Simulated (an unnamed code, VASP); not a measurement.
# Cross-check of PtSe2 between VASP and the unnamed code

Wanted: the spread between two codes on one cell, functional and k mesh. The cell is taken from a series of runs on this material, whose earlier steps may have relaxed, scaled, displaced or heated it; both programs get it as it stands.

Calculated with the unnamed code; plane waves, with VASP 6.6.1 beside it; PBE.

**1. The starting structure**

The cell holds 3 atoms: 1 Pt and 2 Se. Cell: a = 3.936 Å, b = 3.936 Å, c = 29.927 Å, α = 90.0°, β = 90.0°, γ = 120.0°. Vacuum lies along c.

**2. VASP: zone-centre phonons, PBE**

Second derivatives magnify differences that forces hide, and they need a tight electronic threshold.

Lines of VASP's logs that name or quote its potential files are left out.

File INCAR:

```
SYSTEM = PtSe2
PREC = Accurate
ENCUT = 500
EDIFF = 1E-08
NELM = 120
ISMEAR = 0
SIGMA = 0.01
LREAL = .FALSE.
ALGO = Normal
GGA = PE
NBANDS = 17
LASPH = .TRUE.
LORBIT = 11
LWAVE = .FALSE.
LCHARG = .FALSE.
ISIF = 2
LDIPOL = .TRUE.
IDIPOL = 3
DIPOL = 0.5 0.5 0.334
LVHAR = .TRUE.
IBRION = 8
GGA_COMPAT = .FALSE.
EFERMI = MIDGAP
NELMDL = -8
KPAR = 2
```

File POSCAR:

```
PtSe2
1.0
    3.9355632511      0.0000000000      0.0000000000
   -1.9677816256      3.4082977536      0.0000000000
    0.0000000000      0.0000000000     29.9272000000
Pt Se
1 2
Direct
    0.0000000000      0.0000000000      0.3341441899
    0.3333333333      0.6666666667      0.3744966084
    0.6666666667      0.3333333333      0.2937917714
```

File KPOINTS:

```
Automatic mesh
0
Gamma
9 9 1
0 0 0
```

PAW data sets: Pt and Se (PBE family, release 64).

Launch:

```
mpirun -np 2 vasp_std
```

Numbers of over 12 decimals in the logs are rounded to 6 here.

The log of the run:

```text
[banner, memory and clock lines left out]
running    2 mpi-ranks, on    1 nodes
 distrk:  each k-point on    1 cores,    2 groups
 distr:  one band on    1 cores,    1 groups

 POSCAR found type information on POSCAR PtSe
 POSCAR found :  2 types and       3 ions
 LDA part: xc-table for (Slater+PW92), standard interpolation
 POSCAR, INCAR and KPOINTS ok, starting setup
 FFT: planning ... GRIDC
 FFT: planning ... GRID_SOFT
 FFT: planning ... GRID
 WAVECAR not read
 entering main loop
       N       E                     dE             d eps       ncg     rms          rms(c)
DAV:   1     0.172313697411E+03    0.17231E+03   -0.64321E+03   408   0.859E+02
DAV:   2     0.606216509845E+01   -0.16625E+03   -0.15870E+03   728   0.152E+02
DAV:   3    -0.146626921752E+02   -0.20725E+02   -0.20618E+02   519   0.691E+01
DAV:   4    -0.149810067173E+02   -0.31831E+00   -0.31774E+00   556   0.104E+01
DAV:   5    -0.149867867278E+02   -0.57800E-02   -0.57719E-02   574   0.126E+00
DAV:   6    -0.149869526335E+02   -0.16591E-03   -0.16589E-03   575   0.188E-01
DAV:   7    -0.149869619302E+02   -0.92967E-05   -0.92965E-05   613   0.384E-02
DAV:   8    -0.149869621227E+02   -0.19247E-06   -0.19240E-06   583   0.397E-03    0.106E+01
DAV:   9    -0.144176729635E+02    0.56929E+00   -0.57883E+00   499   0.211E+01    0.656E+00
DAV:  10    -0.141672241509E+02    0.25045E+00   -0.15087E+00   457   0.116E+01    0.290E+00
DAV:  11    -0.141393501376E+02    0.27874E-01   -0.10437E-01   539   0.246E+00    0.769E-01
DAV:  12    -0.141328618049E+02    0.64883E-02   -0.23899E-02   573   0.137E+00    0.196E-01
DAV:  13    -0.141330790503E+02   -0.21725E-03   -0.23023E-03   552   0.290E-01    0.102E-01
DAV:  14    -0.141331686843E+02   -0.89634E-04   -0.19463E-04   560   0.122E-01    0.397E-02
[...]
DAV:  22    -0.141332533928E+02   -0.99355E-06   -0.73847E-09   444   0.385E-04    0.133E-04
DAV:  23    -0.141332548110E+02   -0.14183E-05   -0.36470E-08   433   0.506E-04    0.871E-05
DAV:  24    -0.141332551180E+02   -0.30699E-06   -0.29655E-09   451   0.173E-04    0.356E-05
DAV:  25    -0.141332553756E+02   -0.25754E-06   -0.20792E-09   441   0.141E-04    0.373E-05
DAV:  26    -0.141332555082E+02   -0.13260E-06   -0.16547E-10   397   0.940E-05    0.218E-05
DAV:  27    -0.141332555702E+02   -0.62083E-07    0.44608E-10   420   0.529E-05    0.115E-05
DAV:  28    -0.141332555829E+02   -0.12666E-07    0.94820E-10   384   0.197E-05    0.719E-06
DAV:  29    -0.141332555880E+02   -0.50454E-08    0.97802E-10   394   0.136E-05
   1 F= -.14133256E+02 E0= -.14133256E+02  d E =0.000000E+00
 Linear response reoptimize wavefunctions to high precision
DAV:   1    -0.141332555901E+02   -0.21817E-08    0.97927E-10   407   0.726E-06
DAV:   2    -0.141332555900E+02    0.12460E-09    0.97681E-10   445   0.169E-06
DAV:   3    -0.141332555900E+02    0.17280E-10    0.99312E-10   406   0.683E-07
 Linear response DOF=           4
 Linear response progress:
  Degree of freedom:   1/  4
       N       E                     dE             d eps       ncg     rms          rms(c)
RMM:   1    -0.254195868950E+00   -0.25420E+00   -0.25210E-01  1526   0.330E+00
RMM:   2    -0.248176045410E+00    0.60198E-02   -0.73835E-03  1316   0.516E-01    0.199E-01
RMM:   3    -0.248022412075E+00    0.15363E-03   -0.39997E-04  1286   0.121E-01    0.121E-01
RMM:   4    -0.248492396781E+00   -0.46998E-03   -0.63982E-04  1339   0.140E-01    0.208E-02
RMM:   5    -0.248469606049E+00    0.22791E-04   -0.36202E-05  1348   0.369E-02    0.962E-03
RMM:   6    -0.248468617351E+00    0.98870E-06   -0.11101E-05  1400   0.177E-02    0.180E-03
RMM:   7    -0.248457116758E+00    0.11501E-04   -0.13967E-06  1430   0.649E-03    0.112E-03
RMM:   8    -0.248449854021E+00    0.72627E-05   -0.31687E-07  1418   0.184E-03    0.257E-04
RMM:   9    -0.248447458090E+00    0.23959E-05   -0.30748E-07  1511   0.755E-04    0.188E-04
RMM:  10    -0.248448009327E+00   -0.55124E-06   -0.32400E-07  1458   0.476E-04    0.381E-05
RMM:  11    -0.248448342694E+00   -0.33337E-06   -0.14842E-07  1512   0.115E-04    0.158E-05
RMM:  12    -0.248448474487E+00   -0.13179E-06   -0.23648E-08  1496   0.388E-05    0.235E-06
RMM:  13    -0.248448479923E+00   -0.54358E-08   -0.33565E-09  1577   0.118E-05    0.261E-06
 first order change of Fermi-energy   0.30024E-03
 force on displaced ion       1 direction 1 : -10.751   0.000   0.000
 Linear response progress:
  Degree of freedom:   2/  4
       N       E                     dE             d eps       ncg     rms          rms(c)
RMM:   1    -0.309494960724E+00   -0.30949E+00   -0.42219E-01   899   0.345E+00
RMM:   2    -0.282411332830E+00    0.27084E-01   -0.14277E-02   720   0.735E-01    0.383E-01
RMM:   3    -0.276364220824E+00    0.60471E-02   -0.33682E-02   732   0.698E-01    0.276E-01
RMM:   4    -0.272715395515E+00    0.36488E-02   -0.32566E-03   691   0.243E-01    0.909E-02
RMM:   5    -0.273048259896E+00   -0.33286E-03   -0.61270E-04   721   0.118E-01    0.321E-02
RMM:   6    -0.273334577783E+00   -0.28632E-03   -0.36353E-05   731   0.331E-02    0.122E-02
RMM:   7    -0.273362222206E+00   -0.27644E-04   -0.90770E-06   714   0.132E-02    0.418E-03
RMM:   8    -0.273391934326E+00   -0.29712E-04   -0.46531E-06   739   0.791E-03    0.199E-03
RMM:   9    -0.273417596728E+00   -0.25662E-04   -0.17855E-06   728   0.381E-03    0.133E-03
RMM:  10    -0.273456356995E+00   -0.38760E-04   -0.16233E-06   723   0.368E-03    0.641E-04
RMM:  11    -0.273478364801E+00   -0.22008E-04   -0.11241E-06   760   0.252E-03    0.395E-04
RMM:  12    -0.273481465241E+00   -0.31004E-05    0.24730E-07   761   0.162E-03    0.159E-04
RMM:  13    -0.273481774914E+00   -0.30967E-06   -0.50479E-06   777   0.693E-04    0.116E-04
RMM:  14    -0.273481082544E+00    0.69237E-06    0.33134E-07   785   0.647E-04    0.606E-05
RMM:  15    -0.273479471497E+00    0.16110E-05   -0.21927E-06   764   0.272E-04    0.233E-05
RMM:  16    -0.273478436337E+00    0.10352E-05    0.14422E-07   767   0.133E-04    0.175E-05
RMM:  17    -0.273477100859E+00    0.13355E-05   -0.64222E-08   762   0.101E-04    0.103E-05
RMM:  18    -0.273476995707E+00    0.10515E-06   -0.12800E-07   761   0.335E-05    0.436E-06
RMM:  19    -0.273476934798E+00    0.60910E-07   -0.42974E-08   750   0.312E-05    0.446E-06
RMM:  20    -0.273476929687E+00    0.51104E-08   -0.76455E-08   748   0.127E-05    0.128E-06
 first order change of Fermi-energy   0.17988E+00
 force on displaced ion       1 direction 3 :   0.000   0.000 -14.151
 Linear response progress:
  Degree of freedom:   3/  4
       N       E                     dE             d eps       ncg     rms          rms(c)
RMM:   1    -0.775300799750E-01   -0.77530E-01    0.62996E-02  3340   0.149E+00
RMM:   2    -0.767102481831E-01    0.81983E-03   -0.22112E-03  2224   0.245E-01    0.103E-01
RMM:   3    -0.766665814133E-01    0.43667E-04   -0.96174E-05  2247   0.523E-02    0.591E-02
RMM:   4    -0.766798215879E-01   -0.13240E-04   -0.31657E-05  2398   0.368E-02    0.606E-03
RMM:   5    -0.766724126380E-01    0.74089E-05   -0.57600E-07  2487   0.613E-03    0.204E-03
RMM:   6    -0.766679354927E-01    0.44771E-05   -0.22980E-07  2499   0.225E-03    0.401E-04
RMM:   7    -0.766686023169E-01   -0.66682E-06   -0.25146E-08  2512   0.659E-04    0.148E-04
RMM:   8    -0.766687623473E-01   -0.16003E-06   -0.47256E-08  2538   0.237E-04    0.648E-05
RMM:   9    -0.766687454220E-01    0.16925E-07   -0.45815E-08  2538   0.866E-05    0.333E-05
RMM:  10    -0.766687234296E-01    0.21992E-07   -0.12051E-08  2469   0.775E-05    0.645E-06
RMM:  11    -0.766687456467E-01   -0.22217E-07   -0.31449E-08  2628   0.158E-05    0.376E-06
RMM:  12    -0.766687648088E-01   -0.19162E-07   -0.36383E-09  2485   0.927E-06    0.110E-06
RMM:  13    -0.766687669737E-01   -0.21649E-08   -0.26904E-09  2303   0.436E-06    0.391E-07
 first order change of Fermi-energy   0.25609E-03
 force on displaced ion       2 direction 1 :  -6.454  -0.000   0.002
 Linear response progress:
  Degree of freedom:   4/  4
       N       E                     dE             d eps       ncg     rms          rms(c)
RMM:   1    -0.112547940490E+00   -0.11255E+00    0.28714E-02  1042   0.146E+00
RMM:   2    -0.106452996966E+00    0.60949E-02   -0.38405E-03   716   0.355E-01    0.211E-01
RMM:   3    -0.104499972023E+00    0.19530E-02   -0.10815E-02   742   0.370E-01    0.178E-01
RMM:   4    -0.103159644351E+00    0.13403E-02   -0.10640E-03   707   0.137E-01    0.710E-02
RMM:   5    -0.103118454725E+00    0.41190E-04   -0.28700E-04   727   0.690E-02    0.159E-02
RMM:   6    -0.103251562719E+00   -0.13311E-03   -0.68331E-06   738   0.136E-02    0.761E-03
RMM:   7    -0.103333987520E+00   -0.82425E-04   -0.22270E-06   737   0.719E-03    0.310E-03
RMM:   8    -0.103381359825E+00   -0.47372E-04   -0.10173E-06   723   0.396E-03    0.142E-03
RMM:   9    -0.103411462048E+00   -0.30102E-04   -0.61534E-07   742   0.257E-03    0.955E-04
RMM:  10    -0.103448242334E+00   -0.36780E-04   -0.11757E-06   726   0.289E-03    0.573E-04
RMM:  11    -0.103465821069E+00   -0.17579E-04   -0.10096E-06   749   0.194E-03    0.261E-04
RMM:  12    -0.103470856716E+00   -0.50356E-05   -0.32747E-07   769   0.940E-04    0.160E-04
RMM:  13    -0.103472111029E+00   -0.12543E-05   -0.78822E-07   766   0.645E-04    0.755E-05
RMM:  14    -0.103471807199E+00    0.30383E-06    0.18278E-07   784   0.452E-04    0.470E-05
RMM:  15    -0.103470650780E+00    0.11564E-05    0.41531E-08   783   0.231E-04    0.228E-05
RMM:  16    -0.103469678763E+00    0.97202E-06    0.41489E-08   777   0.135E-04    0.125E-05
RMM:  17    -0.103468852711E+00    0.82605E-06    0.25195E-07   770   0.716E-05    0.565E-06
RMM:  18    -0.103468627969E+00    0.22474E-06    0.63728E-08   750   0.314E-05    0.236E-06
RMM:  19    -0.103468579032E+00    0.48937E-07    0.90461E-10   730   0.171E-05    0.152E-06
RMM:  20    -0.103468610750E+00   -0.31718E-07    0.15721E-08   672   0.883E-06    0.699E-07
RMM:  21    -0.103468645614E+00   -0.34864E-07   -0.37341E-10   666   0.724E-06    0.618E-07
RMM:  22    -0.103468695859E+00   -0.50245E-07    0.74425E-09   669   0.610E-06    0.273E-07
RMM:  23    -0.103468717914E+00   -0.22055E-07    0.55210E-09   600   0.476E-06    0.184E-07
RMM:  24    -0.103468732925E+00   -0.15010E-07    0.13773E-09   618   0.472E-06    0.704E-08
 first order change of Fermi-energy  -0.47154E+00
 force on displaced ion       2 direction 3 :  -0.000  -0.000  -8.564
 Linear response finished
```

Parts of OUTCAR (step 2):

```text
ion  position               nearest neighbor table
   1  0.000  0.000  0.334-   2 2.57   3 2.57   2 2.57   3 2.57   3 2.57   2 2.57
   2  0.333  0.667  0.374-   1 2.57   1 2.57   1 2.57
   3  0.667  0.333  0.294-   1 2.57   1 2.57   1 2.57

  LATTYP: Found a hexagonal cell.
 ALAT       =     3.9355632511
 C/A-ratio  =     7.6042990776

 Subroutine GETGRP returns: Found 12 space group operations
 (whereof  6 operations were pure point group operations)

The static configuration has the point symmetry C_3v.
 The point group associated with its full space group is D_3d.

 Found     12 irreducible k-points:

   k-points           NKPTS =     12   k-points in BZ     NKDIM =     12   number of bands    NBANDS=     17

   dimension x,y,z NGX =    30 NGY =   30 NGZ =  224
   dimension x,y,z NGXF=    60 NGYF=   60 NGZF=  448

   ENCUT  =  500.0 eV  36.75 Ry    6.06 a.u.   7.18  7.18 54.56*2*pi/ulx,y,z

   NELECT =      22.0000    total number of electrons

 k-points in reciprocal lattice and weights: Automatic mesh
   0.00000000  0.00000000  0.00000000       0.012
   0.11111111  0.00000000  0.00000000       0.074
   0.22222222  0.00000000  0.00000000       0.074
   0.33333333 -0.00000000  0.00000000       0.074
   0.44444444  0.00000000  0.00000000       0.074
   0.11111111  0.11111111  0.00000000       0.074
   0.22222222  0.11111111  0.00000000       0.148
   0.33333333  0.11111111  0.00000000       0.148
   0.44444444  0.11111111  0.00000000       0.074
   0.22222222  0.22222222  0.00000000       0.074
   0.33333333  0.22222222  0.00000000       0.148
   0.33333333  0.33333333  0.00000000       0.025

 dipolmoment           0.000000      0.000000     -0.000000 electrons x Angstroem

 average (electrostatic) potential at core
       1 -78.0734       2 -62.1888       3 -62.1888

  Total       -3.2939879     -3.2939879     -0.0198433      0.0000000      0.0000000      0.0000000
  in kB      -13.1468610    -13.1468610     -0.0791978      0.0000000      0.0000000      0.0000000
  external PRESSURE =      -8.7909732 kB  Pullay stress =       0.0000000 kB

  energy-cutoff  :      500.00
  volume of cell :      401.43
      direct lattice vectors                 reciprocal lattice vectors
     3.935563251  0.000000000  0.000000000     0.254093236  0.146700798  0.000000000
    -1.967781626  3.408297754  0.000000000     0.000000000  0.293401596  0.000000000
     0.000000000  0.000000000 29.927200000     0.000000000  0.000000000  0.033414419

 POSITION                                       TOTAL-FORCE (eV/Angst)
 -----------------------------------------------------------------------------------
      0.00000      0.00000     10.00000        -0.000000      0.000000     -0.000000
     -0.00000      2.27220     11.20763         0.000000      0.000000     -0.002448
      1.96778      1.13610      8.79237        -0.000000     -0.000000      0.002448
 -----------------------------------------------------------------------------------
    total drift:                                0.000000     -0.000000     -0.000031

 Eigenvectors and eigenvalues of the dynamical matrix
 ----------------------------------------------------

   1 f  =    6.393806 THz    40.173468 2PiTHz  213.274412 cm-1    26.442645 meV
             X         Y         Z           dx          dy          dz
      0.000000  0.000000 10.000000     0.000000    0.000000   -0.658606
     -0.000000  2.272199 11.207635    -0.000000    0.000000    0.532090
      1.967782  1.136099  8.792365     0.000000   -0.000000    0.532090

   2 f  =    5.483556 THz    34.454200 2PiTHz  182.911745 cm-1    22.678156 meV
             X         Y         Z           dx          dy          dz
      0.000000  0.000000 10.000000     0.622081   -0.246870   -0.000000
     -0.000000  2.272199 11.207635    -0.488342    0.193796    0.000000
      1.967782  1.136099  8.792365    -0.488342    0.193796    0.000000

   3 f  =    5.483556 THz    34.454200 2PiTHz  182.911745 cm-1    22.678156 meV
             X         Y         Z           dx          dy          dz
      0.000000  0.000000 10.000000    -0.246870   -0.622081   -0.000000
     -0.000000  2.272199 11.207635     0.193796    0.488342   -0.000000
      1.967782  1.136099  8.792365     0.193796    0.488342    0.000000

   4 f  =    5.465441 THz    34.340380 2PiTHz  182.307496 cm-1    22.603239 meV
             X         Y         Z           dx          dy          dz
      0.000000  0.000000 10.000000    -0.000000   -0.000000   -0.000000
     -0.000000  2.272199 11.207635     0.000000    0.000000   -0.707107
      1.967782  1.136099  8.792365     0.000000    0.000000    0.707107

   5 f  =    4.832571 THz    30.363940 2PiTHz  161.197220 cm-1    19.985899 meV
             X         Y         Z           dx          dy          dz
      0.000000  0.000000 10.000000     0.000000    0.000000    0.000000
     -0.000000  2.272199 11.207635    -0.657246    0.260821   -0.000000
      1.967782  1.136099  8.792365     0.657246   -0.260821    0.000000

   6 f  =    4.832571 THz    30.363940 2PiTHz  161.197220 cm-1    19.985899 meV
             X         Y         Z           dx          dy          dz
      0.000000  0.000000 10.000000    -0.000000   -0.000000   -0.000000
     -0.000000  2.272199 11.207635     0.260821    0.657246    0.000000
      1.967782  1.136099  8.792365    -0.260821   -0.657246    0.000000

   7 f/i=    0.003114 THz     0.019568 2PiTHz    0.103884 cm-1     0.012880 meV
             X         Y         Z           dx          dy          dz
      0.000000  0.000000 10.000000    -0.573227   -0.472738   -0.000000
     -0.000000  2.272199 11.207635    -0.365107   -0.301102    0.000000
      1.967782  1.136099  8.792365    -0.365107   -0.301102    0.000000

   8 f/i=    0.003114 THz     0.019568 2PiTHz    0.103884 cm-1     0.012880 meV
             X         Y         Z           dx          dy          dz
      0.000000  0.000000 10.000000    -0.472738    0.573227   -0.000000
     -0.000000  2.272199 11.207635    -0.301102    0.365107    0.000000
      1.967782  1.136099  8.792365    -0.301102    0.365107    0.000000

   9 f/i=    0.087611 THz     0.550473 2PiTHz    2.922372 cm-1     0.362328 meV
             X         Y         Z           dx          dy          dz
      0.000000  0.000000 10.000000    -0.000000    0.000000   -0.752488
     -0.000000  2.272199 11.207635     0.000000    0.000000   -0.465705
      1.967782  1.136099  8.792365     0.000000    0.000000   -0.465705

 ELASTIC MODULI CONTR FROM IONIC RELAXATION (kBar)
 Direction    XX          YY          ZZ          XY          YZ          ZX
 --------------------------------------------------------------------------------
 XX        -100.5646    -77.0295   -102.7562      0.0000     32.9601     -0.0000
 YY         -77.0295   -100.5646   -102.7562      0.0000    -32.9601      0.0000
 ZZ        -102.7562   -102.7562   -118.9098      0.0000     -0.0000      0.0000
 XY           0.0000      0.0000      0.0000    -11.7675      0.0000     30.5403
 YZ          32.9601    -32.9601     -0.0000      0.0000    -92.3190      0.0000
 ZX          -0.0000      0.0000      0.0000     30.5403      0.0000    -79.2610
 --------------------------------------------------------------------------------

 vacuum level on the upper side and lower side of the slab         1.691         1.691
```

The gap is read on the k-mesh alone, so it is an upper bound where the band edges lie off the mesh. Energies printed during the response cycles are not total energies of the cell.

**A check: the dipole correction in a response run**

The input of VASP's phonon run in step 2 combines linear response (IBRION = 8) with the dipole correction (LDIPOL). VASP doesn't warn of that, but in this version the combination can spoil the modes that move atoms along the normal.

The rerun leaves the dipole correction out. Changes to INCAR:

```diff
-LDIPOL = .TRUE.
-IDIPOL = 3
-DIPOL = 0.5 0.5 0.334
-LVHAR = .TRUE.
-KPAR = 2
+KPAR = 4
```

KPAR shares the k points among the ranks. Before and after:

| run | LDIPOL |
| --- | --- |
| first run | on |
| rerun | off |
| finite displacements | on |

The modes in cm⁻¹, with imaginary ones negative and each column sorted, so that a row need not be the same vibration throughout:

| no. | first run | rerun | finite displacements |
| --- | --- | --- | --- |
| 1 | -2.9 | -0.1 | -0.1 |
| 2 | -0.1 | -0.1 | -0.1 |
| 3 | -0.1 | -0.1 | 0.0 |
| 4 | 161.2 | 161.2 | 161.2 |
| 5 | 161.2 | 161.2 | 161.2 |
| 6 | 182.3 | 182.1 | 182.0 |
| 7 | 182.9 | 182.9 | 183.0 |
| 8 | 182.9 | 182.9 | 183.0 |
| 9 | 213.3 | 212.7 | 212.6 |

Finite displacements (IBRION = 6) are an independent check, and do work with the dipole correction. Row by row, the rerun and that check differ by at most 0.1 cm⁻¹. The first run was on 2 MPI ranks of Intel Xeon 6975P-C (Granite Rapids), shared host. The new runs used another build of VASP 6.6.1, on 4 MPI ranks of AMD EPYC (Zen 3) in a virtual machine, shared host.

Row by row, the first run and the rerun differ by at most 2.9 cm⁻¹. The other numbers above are still those of the first settings.

(Part 1 of 2 ends here.)

[Lines on the potential files, build, host, timing and source positions are cut from VASP's logs without a mark.]

[Logs are printed without paths, hosts, clocks, repeated set-up lines and the standing remarks that a program may print on its own settings, such as how far it seeks lower states.]

[Hosts, paths, dates, database ids (printed as entryN), source tags and the programs' standing remarks are cut or masked in the printed files.]

[VASP runs that did not converge can be left out without a line of their own.]
